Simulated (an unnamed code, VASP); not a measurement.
**Cross-check of TiPd (Pd-Ti stack, (111) layers) between VASP and the unnamed code**

One calculation is typed for both programs; each brings its own data sets. How far apart do they land? Of the first pair: The structure shown is the start of the unnamed-code relaxation below; VASP solves that cell, so the two are compared at the walk's first step.

Calculated with the unnamed code; plane waves, with VASP 6.6.1 beside it; LDA.

## 1. Set-up

The cell holds 2 atoms: 1 Pd and 1 Ti. Cell: a = 2.923 Å, b = 2.923 Å, c = 28.573 Å, α = 90.0°, β = 90.0°, γ = 120.0°. It derives from TiPd. Vacuum lies along c. The height across the vacuum is the one that the program set for its solve, not the one typed.

## 2. The unnamed code: relaxation, LDA

The unnamed code runs on its PAW soft_1 files.

The two programs are compared at the cell with which this relaxation starts, whose forces are those of its first step.

The input, input.yaml:

```yaml
crystal:
  lattice:
    - [2.92265, 0.0, 0.0]
    - [-1.46133, 2.53109, 0.0]
    - [0.0, 0.0, 13.38634]
  atoms:
    - { symbol: Pd, position: [0.0, 0.0, 0.41086669] }
    - { symbol: Ti, position: [0.33333333, 0.66666667, 0.58913331] }
  periodic: [true, true, false]
kpoints:
  mp_grid: { grid: [9, 9, 1] }
hamiltonian:
  xc: lda
  pseudopotentials: { kind: paw, paw: { folder: soft_1 }, xc_functional: pbe }
scf:
  occupations: { method: gaussian, width: 0.1 }
output:
  forces: true
  stress: true
  eigenvalues: true
relax:
  adjacent_minimum: "off"
  f_tol: 0.05
  max_steps: 80
  cell: { stress_2d_tol: 0.02 }
```

Command:

```sh
$ dft run input.yaml --threads 4 --pin off --max-ram 12288MiB --backend cpu --events-out ev --progress --plain --runs-dir out
```

Some long numbers in the logs are rounded to 6 decimals here.

What it wrote:

```text
Warning: crystal.periodic: the lattice vector that does not repeat stood 0.000° off the slab's normal, 13.386 Å along it as the deck builds it. The run solves the slab on a vector along the normal, 28.573 Å long, with every atom where it was (on the deck's vector they left 11.00 Å outside them, and the widest stretch free of ions among them is 2.39 Å). A fractional position that the run reports is one of the run's ce [...]
The last accepted step is kept in <dir> (removed where the run ends without a failure and the disk answers)
crystal.periodic: the lattice vector that does not repeat stood 0.000° off the slab's normal, 13.386 Å along it as the deck builds it. The run solves the slab on a vector along the normal, 28.573 Å long, with every atom where it was (on the deck's vector they left 11.00 Å outside them, and the widest stretch free of ions among them is 2.39 Å). A fractional position that the run reports is one of the run's cell, which [...]
Engine: dft, aarch64-unknown-linux-gnu
Pseudopotentials: kind: paw
Pseudopotential: Pd, paw, valence charge 18, recommended cutoff 420 eV (normal), soft_1/Pd.paw
Pseudopotential: Ti, paw, valence charge 12, recommended cutoff 420 eV (normal), soft_1/Ti.paw
Functional definition: SPW92
  exchange = slater_x
  correlation = pw_c
Crystal: 2 atoms, lattice volume = 211.366 Å³
Basis set: ecut = 420 eV, 4091 PW (Γ)
Bands: 19, of which v1, the nominal top of the filled ones, is band 15 counted from 1 (14 counted from 0)
Symmetry: 6 space group operations
Space group: P3m1 (ITA 156), of the structure as read, at distance tolerance 6.0e-5 Å
k-points: 12 of 81 (time reversal used)
Non-local potential: Pd, projectors of the file, l = 0: 2, l = 1: 2, l = 2: 2, l = 3: 1
Non-local potential: Ti, projectors of the file, l = 0: 3, l = 1: 2, l = 2: 3, l = 3: 1
PAW form: soft (Blöchl's): semilocal exchange-correlation on the pseudo side does not see the compensation charge
PAW frozen core: Pd, regenerated for the run's functional, and the local potential with it (the file was generated under x = pbe(κ = 0.804, μ = 0.219515), c = pbe(β = 0.066725))
PAW frozen core: Ti, regenerated for the run's functional, and the local potential with it (the file was generated under x = pbe(κ = 0.804, μ = 0.219515), c = pbe(β = 0.066725))
PAW one-centre angular grid: Pd, 590 points (default); XC on 64 Gauss nodes
PAW one-centre angular grid: Ti, 590 points (default); XC on 64 Gauss nodes
Initial density: superposition of atomic densities (neutral atoms: chi_scale 0, normalization atom)
Initial wavefunctions: pseudopotential atomic-orbital guess
Functional: x = slater, c = lda
SCF iter   1: F=—  HF=-9302.763438 eV  |F-HF|=—  |Δ(HF+E_count)|=         —  Δρ=2.02e-1  dr2=4.78e2  ethr=3.10e-3  ⟨swp⟩=11.4  Hψ=1686  notcnv=0
preconditioner: auto → LDOS  [metal: Δε(μ)=0.094 eV  Ē_g=2.939 eV  σ=0.100 eV  W_gap=0.47  n_scr=16 (ndim 8)  ℏωp=9.6 eV  f_vac=0.756  D(μ)=4.19/eV (n_scr^D=16)  β→1.0]
[...]
SCF 5 converged in 9 iterations: F = -9293.983832 eV  dr2 = 1.47e-7
relax step   5: F+E_penalty+E_count = -9293.98383161 eV  Δ(F+E_penalty+E_count) = -2.359e-2 eV  max|allowed force component| = 6.709e-3 eV/Å  Δτ_max = 0.0298 Å  P = -0.695 N/m  Ω = 184.853 Å³  energy of the carried Pulay correction = +5.867e-4 eV  fix = [c, alpha, beta]  reactions: c -0.000 N/m  (9 SCF iters, dr2 threshold 2.00e-7 eV, accepted)
[...]
relax step   6: F+E_penalty+E_count = -9293.98528339 eV  Δ(F+E_penalty+E_count) = -1.452e-3 eV  max|allowed force component| = 3.637e-3 eV/Å  Δτ_max = 0.0049 Å  P = -0.039 N/m  Ω = 183.176 Å³  energy of the carried Pulay correction = +6.264e-4 eV  fix = [c, alpha, beta]  reactions: c -0.000 N/m  (7 SCF iters, dr2 threshold 2.00e-7 eV, accepted)
[...]
relax step   7: F+E_penalty+E_count = -9293.98529303 eV  Δ(F+E_penalty+E_count) = -9.640e-6 eV  max|allowed force component| = 3.192e-4 eV/Å  Δτ_max = 0.0005 Å  P = -0.000 N/m  Ω = 183.063 Å³  energy of the carried Pulay correction = +6.291e-4 eV  fix = [c, alpha, beta]  reactions: c -0.000 N/m  (7 SCF iters, dr2 threshold 2.51e-9 eV, accepted)
[...]
relax step   8: F+E_penalty+E_count = -9293.98433813 eV  Δ(F+E_penalty+E_count) = +9.549e-4 eV  max|allowed force component| = 6.396e-4 eV/Å  Δτ_max = 0.0000 Å  P = +0.008 N/m  Ω = 183.063 Å³  fix = [c, alpha, beta]  reactions: c +0.000 N/m  stress off target by 8.31e-3 N/m on what of the cell is left free  SCF on the basis re-selected at this cell (its energy is not comparable with the rows above)  (9 SCF iters)
basis re-selected at this cell: Δ(F+E_penalty+E_count) = +9.549e-4 eV, ΔP = +0.009 N/m vs the last step (what re-selecting the basis moved, of the pressure what is left beyond the Pulay correction that the steps carried, after the strain that the cell walked since its last selection, with what the two solves' SCF thresholds leave and, on support functions, any second-order correction that the steps lacked; it is no m [...]
SCF converged after 9 iterations
Free energy (F): -9293.984338 eV
Harris-Foulkes:  -9293.984338 eV  (|F-HF|=1.82e-11)
Internal energy: -9293.956752 eV  (E = F + TS)
E sigma→0 (E₀):  -9293.970545 eV
Entropy (-TS):   -0.027586 eV (-13.793 meV/atom)
Fermi energy:    -4.705898 eV
--- Per-component energies (eV) ---
  E_band       = -958.661511
  E_kinetic    = 734.452328
  E_local      = -77472.209281  (includes V_loc(G=0)·N_el)
  E_nonlocal   = 441.617314
  E_hartree    = 38131.899721
  E_xc         = -253.044822
  E_vxc        = -320.197679  (∫ρ·V_xc dr)
  E_paw        = -4678.140224  (= ΣΔE_a)
  E_vpaw       = -606.123724  (= ΣTr[D̂ρ^β])
  E_aug_tail   = 0.000115  (compensation charges beyond the density's cutoff)
  E_ewald      = 33800.461412
  E_core_change = 1.006685  (= ΣΔE_core)
  E_smearing   = -0.027586  (= −TS)
  E_closure    = -0.000000  (closes the sum)
  Σ components = -9293.984338   (vs F -9293.984338, Δ=0.00e0)
--- Forces (eV/Å), atoms counted from 1 ---
  atom   1  Pd    -0.00000000    -0.00000000    -0.00074758
  atom   2  Ti     0.00000000     0.00000000     0.00053153
  max |Σ_I F_I| component: 2.16e-4 eV/Å
--- 2D stress c σ (N/m, compression-positive) ---
        0.008312      -0.000000      -0.000000
       -0.000000       0.008312      -0.000000
       -0.000000      -0.000000       0.000000
  P = ½ c Tr σ = 0.0083 N/m
--- Band table (eV; the first three rows and the last of 12) ---
  k-point 0: bands = [... 11 lower, -7.8867, -6.7435, -6.4593, -6.4593, -4.9784, -3.8981, -3.5603, -3.5603]
  k-point 1: bands = [... 11 lower, -7.6181, -7.1085, -6.5142, -6.4053, -4.7740, -3.9807, -3.5310, -3.2802]
  k-point 2: bands = [... 11 lower, -7.7038, -6.9186, -6.6292, -6.0403, -4.6530, -4.1391, -3.0343, -2.4946]
  k-point 11: bands = [... 11 lower, -7.8862, -7.8280, -4.5798, -4.5595, -3.8731, -3.6297, -2.3287, 2.5193]
--- Relaxed structure (7 steps of the walk, 7 accepted, 1 SCFs on fresh bases) ---
  F+E_penalty+E_count = -9293.98433813 eV   max|allowed force component| = 6.396e-4 eV/Å   (the final SCF, on the basis selected at the relaxed cell)
  cell:  # Å, volume = 183.0633 Å³
    - [2.719943, 2.6865340022378934e-6, 0]
    - [-1.359974, 2.355539, 0]
    - [0, 0, 28.572675]
  atoms:
    - { symbol: Pd, position: [-2.0412107232486585e-17, 1.850371483160347e-17, 0.197766] }
    - { symbol: Ti, position: [0.333333, 0.666667, 0.270735] }
```

The job ended after 15 s (4 threads of Arm Neoverse V1, shared host; peak memory 0.44 GiB).

In the SCF lines HF is the Harris–Foulkes energy and dr2 the Hartree energy of the density residual, in eV; the loop may stop once dr2 is under the threshold and the program's other checks hold. Hψ counts applications of the Hamiltonian.

## 3. VASP: single point, LDA, start cell, pair 1

The same cell, functional (in two slightly different forms), mesh and smearing now go to VASP, with its own data sets.

Lines of VASP's logs that name or quote its potential files are left out.

The input, INCAR:

```
SYSTEM = TiPd
PREC = Accurate
ENCUT = 400
EDIFF = 1E-06
NELM = 120
ISMEAR = 0
SIGMA = 0.1
LREAL = .FALSE.
ALGO = Normal
GGA = CA
NBANDS = 17
LASPH = .TRUE.
LORBIT = 11
LWAVE = .FALSE.
LCHARG = .FALSE.
ISIF = 2
LDIPOL = .TRUE.
IDIPOL = 3
DIPOL = 0.5 0.5 0.234
LVHAR = .TRUE.
GGA_COMPAT = .FALSE.
NELMDL = -8
KPAR = 2
```

The input, POSCAR:

```
TiPd
1.0
    2.9226500000      0.0000030000      0.0000000000
   -1.4613280000      2.5310880000      0.0000000000
    0.0000000000      0.0000000000     28.5726750000
Pd Ti
1 1
Direct
    0.0000000000      0.0000000000      0.1924916376
    0.3333333333      0.6666666667      0.2760098241
```

The input, KPOINTS:

```
Automatic mesh
0
Gamma
9 9 1
0 0 0
```

Potentials, in the order of the species: Pd and Ti_sv (LDA family, release 64).

Command:

```sh
$ mpirun -np 2 vasp_std
```

What it wrote:

```text
[banner, memory and clock lines left out]
running    2 mpi-ranks, on    1 nodes
 distrk:  each k-point on    1 cores,    2 groups
 distr:  one band on    1 cores,    1 groups

 POSCAR found type information on POSCAR PdTi
 POSCAR found :  2 types and       2 ions
 LDA part: xc-table for (Slater(with rela. corr.)+CA(PZ))
 , standard interpolation
 POSCAR, INCAR and KPOINTS ok, starting setup
 FFT: planning ... GRIDC
 FFT: planning ... GRID_SOFT
 FFT: planning ... GRID
 WAVECAR not read
 entering main loop
       N       E                     dE             d eps       ncg     rms          rms(c)
DAV:   1     0.121023553916E+03    0.12102E+03   -0.94822E+03   504   0.845E+02
DAV:   2    -0.202266659511E+01   -0.12305E+03   -0.11940E+03   573   0.235E+02
DAV:   3    -0.146151348575E+02   -0.12592E+02   -0.12523E+02   755   0.654E+01
DAV:   4    -0.151640260038E+02   -0.54889E+00   -0.54860E+00   490   0.126E+01
DAV:   5    -0.151896216173E+02   -0.25596E-01   -0.25591E-01   624   0.223E+00
DAV:   6    -0.151898186961E+02   -0.19708E-03   -0.19707E-03   529   0.239E-01
DAV:   7    -0.151898259526E+02   -0.72565E-05   -0.72567E-05   649   0.359E-02
DAV:   8    -0.151898260056E+02   -0.52942E-07   -0.52814E-07   391   0.350E-03    0.828E+00
DAV:   9    -0.204048445456E+02   -0.52150E+01   -0.73579E+01   573   0.345E+01    0.287E+01
DAV:  10    -0.138924750353E+02    0.65124E+01   -0.83394E+01   590   0.401E+01    0.489E+00
DAV:  11    -0.134913987906E+02    0.40108E+00   -0.11392E+00   463   0.652E+00    0.286E+00
DAV:  12    -0.133365246994E+02    0.15487E+00   -0.46072E-01   579   0.376E+00    0.930E-01
DAV:  13    -0.133274493674E+02    0.90753E-02   -0.25254E-02   481   0.965E-01    0.618E-01
DAV:  14    -0.133274466521E+02    0.27153E-05   -0.89227E-02   565   0.182E+00    0.669E-01
[...]
DAV:  22    -0.133210852938E+02   -0.55418E-04   -0.96943E-06   460   0.197E-02    0.510E-03
DAV:  23    -0.133211125357E+02   -0.27242E-04   -0.19307E-06   357   0.731E-03    0.444E-03
DAV:  24    -0.133211354968E+02   -0.22961E-04   -0.12376E-06   368   0.432E-03    0.377E-03
DAV:  25    -0.133211432324E+02   -0.77356E-05   -0.57034E-07   361   0.307E-03    0.278E-03
DAV:  26    -0.133211557093E+02   -0.12477E-04   -0.30722E-06   342   0.859E-03    0.144E-03
DAV:  27    -0.133211574418E+02   -0.17324E-05   -0.18802E-07   315   0.240E-03    0.144E-03
DAV:  28    -0.133211594675E+02   -0.20257E-05   -0.32714E-07   290   0.302E-03    0.360E-04
DAV:  29    -0.133211602099E+02   -0.74241E-06   -0.39507E-08   254   0.108E-03
   1 F= -.13321160E+02 E0= -.13303747E+02  d E =-.348270E-01
```

Hardware: 2 MPI ranks of Intel Xeon Platinum 8259CL at 2.50GHz (Skylake/Cascade Lake), shared host.

From OUTCAR (step 3):

```text
ion  position               nearest neighbor table
   1  0.000  0.000  0.192-   2 2.92   2 2.92   2 2.92
   2  0.333  0.667  0.276-   1 2.92   1 2.92   1 2.92

  LATTYP: Found a hexagonal cell.
 ALAT       =     2.9226500000
 C/A-ratio  =     9.7762903529

 Subroutine GETGRP returns: Found  6 space group operations
 (whereof  6 operations were pure point group operations)

The static configuration has the point symmetry C_3v.

 Found     12 irreducible k-points:

   k-points           NKPTS =     12   k-points in BZ     NKDIM =     12   number of bands    NBANDS=     17

   dimension x,y,z NGX =    20 NGY =   20 NGZ =  192
   dimension x,y,z NGXF=    40 NGYF=   40 NGZF=  384

   ENCUT  =  400.0 eV  29.40 Ry    5.42 a.u.   4.77  4.77 46.59*2*pi/ulx,y,z

   NELECT =      22.0000    total number of electrons

 k-points in reciprocal lattice and weights: Automatic mesh
   0.00000000  0.00000000  0.00000000       0.012
   0.11111111 -0.00000000  0.00000000       0.074
   0.22222222  0.00000000  0.00000000       0.074
   0.33333333  0.00000000  0.00000000       0.074
   0.44444444  0.00000000  0.00000000       0.074
   0.11111111  0.11111111  0.00000000       0.074
   0.22222222  0.11111111  0.00000000       0.148
   0.33333333  0.11111111  0.00000000       0.148
   0.44444444  0.11111111  0.00000000       0.074
   0.22222222  0.22222222  0.00000000       0.074
   0.33333333  0.22222222  0.00000000       0.148
   0.33333333  0.33333333  0.00000000       0.025

 dipolmoment           0.000000      0.000000     -0.022603 electrons x Angstroem

 average (electrostatic) potential at core
       1 -82.7374       2 -83.6568

 E-fermi :  -2.5581

 k-point     1 :       0.0000    0.0000    0.0000
  band No.  band energies     occupation
    ...
      8      -4.7114      2.00000
      9      -4.2675      2.00000
     10      -3.6764      2.00000
     11      -3.6764      2.00000
     12      -2.6899      1.93769
     13      -1.6708      0.00000
     14      -1.6708      0.00000
     15      -1.6081      0.00000
     16      -0.3342      0.00000
     17      -0.3342      0.00000

 k-point     2 :       0.1111   -0.0000    0.0000
  band No.  band energies     occupation
    ...
      8      -4.5179      2.00000
      9      -4.2105      2.00000
     10      -3.9954      2.00000
     11      -3.7182      2.00000
     12      -2.5484      0.89089
     13      -1.8972      0.00000
     14      -1.4524      0.00000
     15      -1.4242      0.00000
     16      -0.3795      0.00000
     17       0.0049      0.00000

 k-point     3 :       0.2222    0.0000    0.0000
  band No.  band energies     occupation
    ...
      7      -4.9455      2.00000
      8      -4.5811      2.00000
      9      -4.0050      2.00000
     10      -3.8296      2.00000
     11      -3.8163      2.00000
     12      -2.4719      0.22255
     13      -2.0992      0.00000
     14      -1.0990      0.00000
     15      -0.8494      0.00000
     16      -0.4927      0.00000
    ...

  Total       -5.5300216     -5.5300231     -4.5089125      0.0000009      0.0000000     -0.0000000
  in kB      -41.9181584    -41.9181701    -34.1780417      0.0000067      0.0000000     -0.0000000
  external PRESSURE =     -39.3381234 kB  Pullay stress =       0.0000000 kB

  energy-cutoff  :      400.00
  volume of cell :      211.37
      direct lattice vectors                 reciprocal lattice vectors
     2.922650000  0.000003000  0.000000000     0.342155033  0.197543795  0.000000000
    -1.461328000  2.531088000  0.000000000    -0.000000406  0.395086780  0.000000000
     0.000000000  0.000000000 28.572675000     0.000000000  0.000000000  0.034998473

 POSITION                                       TOTAL-FORCE (eV/Angst)
 -----------------------------------------------------------------------------------
      0.00000      0.00000      5.50000        -0.000000      0.000000      1.836856
     -0.00000      1.68739      7.88634         0.000000      0.000000     -1.836856
 -----------------------------------------------------------------------------------
    total drift:                               -0.000000     -0.000000      0.000159

  FREE ENERGIE OF THE ION-ELECTRON SYSTEM (eV)
  ---------------------------------------------------
  free  energy   TOTEN  =       -13.3211602099 eV

  energy  without entropy=      -13.2863331825  energy(sigma->0) =      -13.30374670

 vacuum level on the upper side and lower side of the slab         1.846         2.399

 total charge
# of ion       s       p       d       tot
------------------------------------------
    1        0.457   0.257   8.470   9.184
    2        2.225   6.054   1.858  10.137
--------------------------------------------------
tot          2.682   6.311  10.328  19.321

[... 3 further parts left out ...]
```

The run ends at a pressure of -3.93 GPa, with forces up to 1.8 eV/Å.

## 4. Comparison

Known differences besides the potentials themselves: the two LDA forms differ slightly; the unnamed code cuts the interaction across the vacuum, VASP repeats the sheet with a dipole correction (LDIPOL); the data sets hold 30 valence electrons in the unnamed code (on its PAW soft_1 files) and 22 in VASP; the cutoff is 420 eV in the unnamed code and 400 eV in VASP; VASP's log shows a relativistic correction to its local exchange, the unnamed code's none. Total energies have different zeros and are not compared.

Forces (eV/Å; atoms numbered as in POSCAR):

```
atom       unnamed x, y, z          VASP x, y, z
 Pd1   0.000, 0.000, 1.849   0.000, 0.000, 1.837
 Ti2  0.000, 0.000, -1.849  0.000, 0.000, -1.837
```

The forces differ by 6.9 meV/Å r.m.s., which is 0.6 % of the r.m.s. force of 1.061 eV/Å (both taken over all components). Where the cell holds vacuum, a pressure given here is an average over it and none of the material.

## 5. The unnamed code: relaxation, LDA

This run makes the geometry at which the two programs are then compared.

The structure compared here is the end of the unnamed-code relaxation.

This is the run of step 2 again, met here at its other cell.

## 6. VASP: single point, LDA, relaxed cell, pair 2

The same cell, functional (in two slightly different forms), mesh and smearing now go to VASP, with its own data sets.

INCAR is that of step 3.

The input, POSCAR:

```
TiPd
1.0
    2.7199432806      0.0000026865      0.0000000000
   -1.3599739669      2.3555386345      0.0000000000
    0.0000000000      0.0000000000     28.5726751719
Pd Ti
1 1
Direct
    0.0000000000      0.0000000000      0.1977664186
    0.3333333333      0.6666666667      0.2707350402
```

KPOINTS is that of step 3.

Command:

```sh
$ mpirun -np 2 vasp_std
```

What it wrote:

```text
[... set-up lines as in an earlier step ...]
 entering main loop
       N       E                     dE             d eps       ncg     rms          rms(c)
DAV:   1     0.131134882117E+03    0.13113E+03   -0.98130E+03   496   0.874E+02
DAV:   2    -0.251504379404E+01   -0.13365E+03   -0.13099E+03   573   0.250E+02
DAV:   3    -0.151384540539E+02   -0.12623E+02   -0.12551E+02   727   0.674E+01
DAV:   4    -0.155304440391E+02   -0.39199E+00   -0.39120E+00   467   0.119E+01
[...]
DAV:  27    -0.140856565382E+02   -0.23831E-05   -0.79829E-08   337   0.776E-04    0.324E-04
DAV:  28    -0.140856583610E+02   -0.18228E-05   -0.84987E-08   309   0.111E-03    0.210E-04
DAV:  29    -0.140856585400E+02   -0.17896E-06   -0.65123E-09   225   0.390E-04
   1 F= -.14085659E+02 E0= -.14071864E+02  d E =-.275897E-01
```

From OUTCAR (step 6):

```text
  Total       -0.0887701     -0.0887701     -0.0752702      0.0000000     -0.0000000      0.0000000
  in kB       -0.7769197     -0.7769197     -0.6587677      0.0000000     -0.0000000      0.0000000
  external PRESSURE =      -0.7375357 kB  Pullay stress =       0.0000000 kB

 POSITION                                       TOTAL-FORCE (eV/Angst)
 -----------------------------------------------------------------------------------
      0.00000      0.00000      5.65072        -0.000000     -0.000000     -0.040790
     -0.00000      1.57036      7.73562         0.000000      0.000000      0.040790
 -----------------------------------------------------------------------------------
    total drift:                               -0.000000     -0.000000     -0.000008

  FREE ENERGIE OF THE ION-ELECTRON SYSTEM (eV)
  ---------------------------------------------------
  free  energy   TOTEN  =       -14.0856585400 eV

  energy  without entropy=      -14.0580688386  energy(sigma->0) =      -14.07186369

[... 1 part as in an earlier step ...]

[... 2 further parts left out ...]
[key lines of the parts left out:]
E-fermi :  -2.2467
```

The run ends at a pressure of -0.07 GPa, with forces up to 0.041 eV/Å.

(Continued in part 2 of 2.)

[Lines on the potential files, build, host, timing and source positions are cut from VASP's logs without a mark.]

[Logs are printed without paths, hosts, clocks, repeated set-up lines and the standing remarks that a program may print on its own settings, such as how far it seeks lower states.]

[Hosts, paths, dates, database ids (printed as entryN), source tags and the programs' standing remarks are cut or masked in the printed files.]
